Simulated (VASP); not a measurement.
# Co3Ni5BRu15 in VASP: notebook, part 2 of 2

VASP 6.6.1.

## Step 3: Single point, PBE

Input file INCAR:

```
SYSTEM = Co3Ni5BRu15
PREC     = Accurate       ! precision mode
ENCUT    = 520            ! plane-wave cutoff, eV
EDIFF    = 1E-7           ! SCF threshold, eV
ISMEAR   = -1             ! smearing method
SIGMA    = 0.2077         ! smearing width, eV
LREAL    = Auto         
LASPH    = .TRUE.         ! aspherical terms in the spheres
NELM     = 100            ! most SCF steps
ALGO     = Normal         ! electronic algorithm
ISIF     = 2              ! what is computed and relaxed
LWAVE    = .FALSE.        ! write WAVECAR
LCHARG   = .FALSE.        ! write CHGCAR
GGA      = PE             ! functional
NBANDS   = 163            ! bands
ISYM     = 0
```

Input file KPOINTS:

```
Automatic mesh
0
Gamma
  1 1 1
  0.25 0.25 0.25
```

Input file POSCAR:

```
Co3Ni5BRu15
1.0
    6.6433420000      0.4249620000      0.2441070000
    0.4249620000      7.1034400000     -0.0231330000
    0.2441070000     -0.0231330000      6.5337520000
Ru Ni Co B
15 5 3 1
Direct
    0.4088060102      0.3703723418      0.0087203210
    0.6231039186      0.3233739163      0.3391993728
    0.8798791258      0.6543576866      0.2692585520
    0.6930647771      0.2662219762      0.8567858941
    0.6446275378      0.9545545624      0.2247554876
    0.2702952294      0.1242499206      0.3240417322
    0.8385852897      0.8701662129      0.7585425672
    0.0312870492      0.1983976038      0.8211767364
    0.8966557463      0.0930292489      0.4602216462
    0.0523858188      0.3272016974      0.1614406870
    0.9655408876      0.5384733241      0.8604217323
    0.6080067831      0.6566725555     -0.0041984920
    0.6497583695      0.5639932564      0.6307817147
    0.4894840742      0.0162330414      0.6051340838
    0.3283529677      0.3553857712      0.6667547041
    0.2840110308      0.7630915299      0.7367739877
    0.9493147022      0.4175694176      0.5062887709
    0.0066498531      0.9688036071      0.1376487902
    0.2340167386      0.6685653152      0.0877890372
    0.0961521094      0.8011405974      0.4507914262
    0.3842105851     -0.0076553009      0.9778207708
    0.2871734912      0.4777872261      0.3348772026
    0.4318642150      0.7249067515      0.3579516318
    0.7051726920      0.8261020868      0.4712836712
```

Potentials or basis: VASP PAW PBE potentials, release 64 (Ru_pv, Ni, Co, B).

Command:

```bash
cat potpaw_PBE.64/Ru_pv/POTCAR potpaw_PBE.64/Ni/POTCAR potpaw_PBE.64/Co/POTCAR potpaw_PBE.64/B/POTCAR > POTCAR
mpirun -np 1 vasp_std > vasp.out
```

OUTCAR:

```text
SYSTEM = Co3Ni5BRu15
   PREC = Accurate
   ENCUT = 520
   EDIFF = 1E-7
   ISMEAR = -1
   LREAL = Auto
   LASPH = .TRUE.
   NELM = 100
   ISIF = 2
   GGA = PE
   ISYM = 0

 ion  position               nearest neighbor table
   1  0.409  0.370  0.009-   4 2.12  22 2.32  19 2.33  15 2.34  10 2.56  12 2.56   2 2.68  21 2.72
                             6 2.88   8 3.24  13 3.25  11 3.26
   2  0.623  0.323  0.339-  22 2.37   9 2.47  13 2.59  17 2.66   1 2.68   5 2.71  15 2.79   6 2.90
                            14 2.98  23 2.98  10 3.01   3 3.09   4 3.17  12 3.27
   3  0.880  0.654  0.269-  24 2.00  20 2.28  17 2.32   5 2.52  10 2.54  19 2.58  18 2.61  12 2.64
                            11 2.79  13 2.84  22 2.91  23 2.98   2 3.09
   4  0.693  0.266  0.857-   1 2.12   8 2.24  13 2.59  11 2.81  15 2.81  12 2.89   7 2.92  14 2.93
                             9 3.02  17 3.04  21 3.07   2 3.17  10 3.29   5 3.30
   5  0.645  0.955  0.225-  24 1.90  23 2.42  21 2.45  18 2.45   3 2.52   9 2.63  14 2.64  12 2.64
                             6 2.67   2 2.71   7 3.25   4 3.30
   6  0.270  0.124  0.324-  10 2.25  21 2.48  14 2.50  22 2.53  18 2.56   9 2.62   5 2.67  20 2.80
[... 211 lines left out ...]
      1     -33.5301      2.00000
      2     -32.6286      2.00000
      3     -32.3682      2.00000
      4     -32.2294      2.00000
      5     -32.1686      2.00000
      6     -32.0872      2.00000
[... 149 lines left out ...]
    156      12.0058      0.10948
    157      12.0348      0.09591
 [bands above 157 left out]

------------------------ aborting loop because EDIFF is reached ----------------------------------------

  FORCE on cell =-STRESS in cart. coord.  units (eV):
  Direction    XX          YY          ZZ          XY          YZ          ZX
  --------------------------------------------------------------------------------------
  -------------------------------------------------------------------------------------
  Total       42.7239584     33.5568211     43.5956091    -18.2573303      2.9412320      0.0690587
  in kB      223.1721570    175.2868516    227.7252971    -95.3686862     15.3637706      0.3607341
  external PRESSURE =     208.7281019 kB  Pullay stress =       0.0000000 kB

 VOLUME and BASIS-vectors are now :
 -----------------------------------------------------------------------------
  energy-cutoff  :      520.00
  volume of cell :      306.72
      direct lattice vectors                 reciprocal lattice vectors
     6.643342000  0.424962000  0.244107000     0.151315808 -0.009070956 -0.005685414
     0.424962000  7.103440000 -0.023133000    -0.009070956  0.141322264  0.000839256
     0.244107000 -0.023133000  6.533752000    -0.005685414  0.000839256  0.153266800

 POSITION                                       TOTAL-FORCE (eV/Angst)
 -----------------------------------------------------------------------------------
      2.87536      2.80444      0.14820        -3.264321      0.057660      2.667756
      4.35972      2.55402      2.36087         0.412073      0.277952     -0.435399
      6.18914      5.01588      1.95892        -0.289296     -1.295217     -2.573041
      4.92655      2.16580      5.76105         1.406207     -2.910771     -2.340927
      4.74299      7.04936      1.60377        -0.426558      3.125652     -4.040737
      1.92757      0.98997      2.18031         1.771414     -2.066771      1.437862
[... 16 lines left out ...]
      3.26446      5.32458      2.42742         1.794717      1.183554      0.728090
      5.15081      6.15694      3.23228         0.925022     -1.263399      2.788199
 -----------------------------------------------------------------------------------
    total drift:                               -0.007640      0.001112      0.002060

  FREE ENERGIE OF THE ION-ELECTRON SYSTEM (eV)
  ---------------------------------------------------
  free  energy   TOTEN  =      -180.6603305974 eV

  energy  without entropy=     -175.9033770993  energy(sigma->0) =     -178.28185385
```

Run time: 6.1 min. Hardware: 1 thread of Intel Xeon Platinum 8488C (Sapphire Rapids), shared host; peak memory 0.38 GiB.

Results:

* Free energy: -180.6603 eV
* Pressure: 20.9 GPa
* Largest force: 5.538 eV/Å

Forces in eV/Å, atoms in the order of the input:
```
Ru  -3.264  0.058  2.668
Ru   0.412  0.278 -0.435
Ru  -0.289 -1.295 -2.573
Ru   1.406 -2.911 -2.341
Ru  -0.427  3.126 -4.041
Ru   1.771 -2.067  1.438
Ru   0.415  0.426  1.165
Ru   3.656 -3.973 -1.232
Ru  -1.052  0.775  1.619
Ru  -3.623  0.397 -2.567
Ru   1.292  1.963  0.346
Ru  -0.815  1.246  1.548
Ru  -1.844  1.901  0.031
Ru  -0.767  0.953  2.163
Ru  -0.441  0.335 -1.855
Ni  -0.148 -0.434  0.436
Ni   2.339 -1.390  1.382
Ni   1.114 -0.501 -2.507
Ni  -1.689  2.672 -1.842
Ni   0.775 -0.236  0.677
Co  -0.302 -0.622 -0.761
Co  -1.240 -0.620  3.164
Co   1.795  1.184  0.728
B    0.925 -1.263  2.788
```

Stress tensor (GPa, compression positive):
```
22.32 -9.54  0.04
-9.54 17.53  1.54
 0.04  1.54 22.77
```

Caveat: the k points lie up to 0.96 Å⁻¹ apart; the atoms stand as in a frame of molecular dynamics.

## Step 4: Single point, PBE

Input file INCAR:

```
SYSTEM = Co3Ni5BRu15
PREC = Accurate
ENCUT = 520
EDIFF = 1E-7
ISMEAR = -1
SIGMA = 0.2077
LREAL = Auto
LASPH = .TRUE.
NELM = 100
ALGO = Normal
ISIF = 2
LWAVE = .FALSE.
LCHARG = .FALSE.
GGA = PE
NBANDS = 163
ISYM = 0
```

KPOINTS is that of step 3.

Input file POSCAR:

```
Co3Ni5BRu15
1.0
    6.6433420000      0.4249620000      0.2441070000
    0.4249620000      7.1034400000     -0.0231330000
    0.2441070000     -0.0231330000      6.5337520000
Ru Ni Co B
15 5 3 1
Direct
    0.4068145788      0.3807639517     -0.0009241358
    0.6092201265      0.3670360737      0.3329931635
    0.8863448368      0.6536351232      0.2669240526
    0.6992222417      0.2299190623      0.8691543043
    0.6432480823      0.9471286653      0.2363566245
    0.2927359270      0.1209054376      0.3537010613
    0.8613320554      0.8821963384      0.7803203525
    0.0664750321      0.1650629135      0.8075850414
    0.8734662089      0.1215871472      0.4649613973
    0.0450092515      0.3210782204      0.1772833479
    0.9524754595      0.5497931369      0.8529562245
    0.6180167656      0.6561145853     -0.0053071068
    0.6582496885      0.5499686487      0.6300696855
    0.4666852694      0.0501042371      0.6268511447
    0.3448963727      0.3381635003      0.6748794747
    0.3087795555      0.7433461614      0.7243951983
    0.9557758394      0.4281811063      0.4959240174
    0.0350905580      0.9517045747      0.0982361943
    0.2623130303      0.6685546879      0.0430200333
    0.0930698494      0.7870315047      0.4344106416
    0.3640769681      0.0079100626      0.9897778867
    0.2634541530      0.4763302619      0.3280352461
    0.4618134452      0.7047924639      0.3286277271
    0.7011064212      0.8129923706      0.5045222052
```

Command:

```bash
cat potpaw_PBE.64/Ru_pv/POTCAR potpaw_PBE.64/Ni/POTCAR potpaw_PBE.64/Co/POTCAR potpaw_PBE.64/B/POTCAR > POTCAR
mpirun -np 1 vasp_std > vasp.out
```

It took 7.7 min on 1 thread of Intel Xeon Platinum 8488C (Sapphire Rapids), shared host; peak memory 0.39 GiB.

It converged, with:

- Free energy: -178.6460 eV
- Pressure: 23.3 GPa
- Largest force: 8.842 eV/Å

Forces in eV/Å, atoms in the order of the input:
```
Ru  -1.585 -1.658  3.410
Ru   1.223 -1.542 -1.778
Ru  -1.548 -0.169 -3.331
Ru   2.246 -1.430 -1.138
Ru   0.717  3.587 -2.260
Ru  -2.063 -0.686 -2.708
Ru  -0.801 -0.353 -0.862
Ru   0.098 -0.123  0.006
Ru  -0.134 -2.098  0.405
Ru  -2.933 -2.367 -6.042
Ru   2.798 -1.319  0.531
Ru  -0.034  1.466  0.962
Ru  -2.536  2.148  1.197
Ru   4.777 -7.130  2.131
Ru  -2.277  6.234 -2.908
Ni  -0.346  0.643 -1.387
Ni   2.972 -1.482  3.999
Ni  -0.746  0.173  1.084
Ni  -3.273  2.930  1.388
Ni   2.164  2.426  2.038
Co   1.101 -0.809 -0.281
Co   0.014  0.605  2.786
Co  -0.462  0.466  2.015
B    0.630  0.488  0.743
```

Stress tensor (GPa, compression positive):
```
22.43 -5.91  2.44
-5.91 22.87  4.61
 2.44  4.61 24.58
```

Levels at points of the mesh, in eV from the Fermi level:
```
           k point  band 141  band 142  band 143  band 144  band 145  band 146  band 147  band 148  band 149  band 150
(0.25, 0.25, 0.25)     -0.28     -0.22     -0.14     -0.11     -0.06      0.04      0.07      0.13      0.21      0.29
```

Caveat: the k points lie up to 0.96 Å⁻¹ apart; the atoms stand as in a frame of molecular dynamics.

## Step 5: Overview

| cell | smearing | pressure (GPa) | largest force (eV/Å) |
| --- | --- | --- | --- |
| as given, atomic positions A | fermi-dirac 0.2887 eV | 24.0 | 10.78 |
| as given, atomic positions B | fermi-dirac 0.2077 eV | 20.9 | 5.54 |
| as given, atomic positions C | fermi-dirac 0.2077 eV | 23.3 | 8.84 |

Alike in all rows: task single point; level PBE; potentials or basis VASP PAW PBE potentials, release 64 (Ru_pv, Ni, Co, B); no spin polarisation; k mesh 1 × 1 × 1, shifted; cutoff (eV) 520.

Caveats: all runs use coarse meshes; the atoms stand as in a frame of molecular dynamics.

Absolute energies hang on the potentials; compare differences alone.

A closer look at the VASP input:

There is a warning in the output of one of the VASP runs behind these results (Co3Ni5BRu15, PBE, 1×1×1 mesh; its input isn't in this part, but step 5 uses its results):

```
Your highest band is occupied at some k-points! Unless you are
performing a calculation for an insulator or semiconductor, without
unoccupied bands, you have included TOO FEW BANDS!! Please increase
the parameter NBANDS in file INCAR to ensure that the highest band
is unoccupied at all k-points. It is always recommended to include
a few unoccupied bands to accelerate the convergence of
molecular-dynamics runs (even for insulators or semiconductors),
since the presence of unoccupied bands improves wavefunction
prediction and helps to suppress 'band-crossings'.
```

With 163 bands the highest one wasn't always empty. A run without an empty band can't tell whether further states should be occupied, and if they should, its results are off.

So the calculation was run again with this line in the INCAR, all else as before:

```
NBANDS = 229
```

The warning no longer appears.

|  | first run | second run |
| --- | --- | --- |
| pressure (GPa) | 23.97 | 24.04 |
| largest force on an atom, counting any that are held fixed (eV/Å) | 10.777 | 10.779 |

Here the values hardly move, which could only be known by checking.

Both runs used VASP 6.6.1, the later one in a build with local bug fixes. The second took 6.2 min on one core of an Intel Xeon Platinum 8259CL, on a shared host.
